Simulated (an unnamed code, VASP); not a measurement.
## One calculation of Ir, two programs

```
Ir
1.0
     2.71486    0.00000    0.00000
    -1.35743    2.35114    0.00000
     0.00000    0.00000    8.86674
Ir
4
Direct
  0.00000 0.00000 0.00000
  0.00000 0.00000 0.50000
  0.33333 0.66667 0.25000
  0.66667 0.33333 0.75000
```

Alike in both runs: task relaxation of cell and atoms; functional LDA; k mesh 13 × 13 × 4; occupations fermi-dirac, width 0.1 eV; no spin polarisation.

|  | VASP | unnamed code |
| --- | --- | --- |
| version | VASP 6.6.1 | unnamed code |
| potentials or method | VASP PAW LDA potentials, release 64 (Ir), cutoff 500 eV | plane waves (420 eV) with PAW, scalar-relativistic |
| valence electrons in the cell | 36 | 68 |

```tsv
	VASP	unnamed code	unnamed code less VASP
relaxed volume (Å³/atom)	13.96	13.88	-0.088
relaxed cell length with the largest relative difference (Å)	2.703	2.697	-0.0059
```

LDA's correlation is that of Perdew and Zunger in VASP and of Perdew and Wang (1992) in the unnamed code. VASP's potentials hold 36 valence electrons a cell and the unnamed code's 68, so a difference there can come from the potentials and not from the codes.

Spin-orbit coupling is off throughout. Noted on VASP's run: too few bands were computed for a metal, which may touch its energy and stress.

Checking the settings:

The output of the VASP run above holds a warning:

```
Your highest band is occupied at some k-points! Unless you are
performing a calculation for an insulator or semiconductor, without
unoccupied bands, you have included TOO FEW BANDS!! Please increase
the parameter NBANDS in file INCAR to ensure that the highest band
is unoccupied at all k-points. It is always recommended to include
a few unoccupied bands to accelerate the convergence of
molecular-dynamics runs (even for insulators or semiconductors),
since the presence of unoccupied bands improves wavefunction
prediction and helps to suppress 'band-crossings'.
```

With 22 bands the highest one wasn't always empty. A run without an empty band can't tell whether further states should be occupied, and if they should, its results are off.

The run was repeated with this line in the INCAR, and nothing else changed:

```
NBANDS = 31
```

The warning no longer appears.

|  | first run | second run |
| --- | --- | --- |
| relaxed volume per atom (Å³) | 13.96 | 13.96 |
| relaxed length of the first cell vector (Å) | 2.703 | 2.703 |

Here the values hardly move, which could only be known by checking.

Both runs used VASP 6.6.1, the later one in a build with local bug fixes.
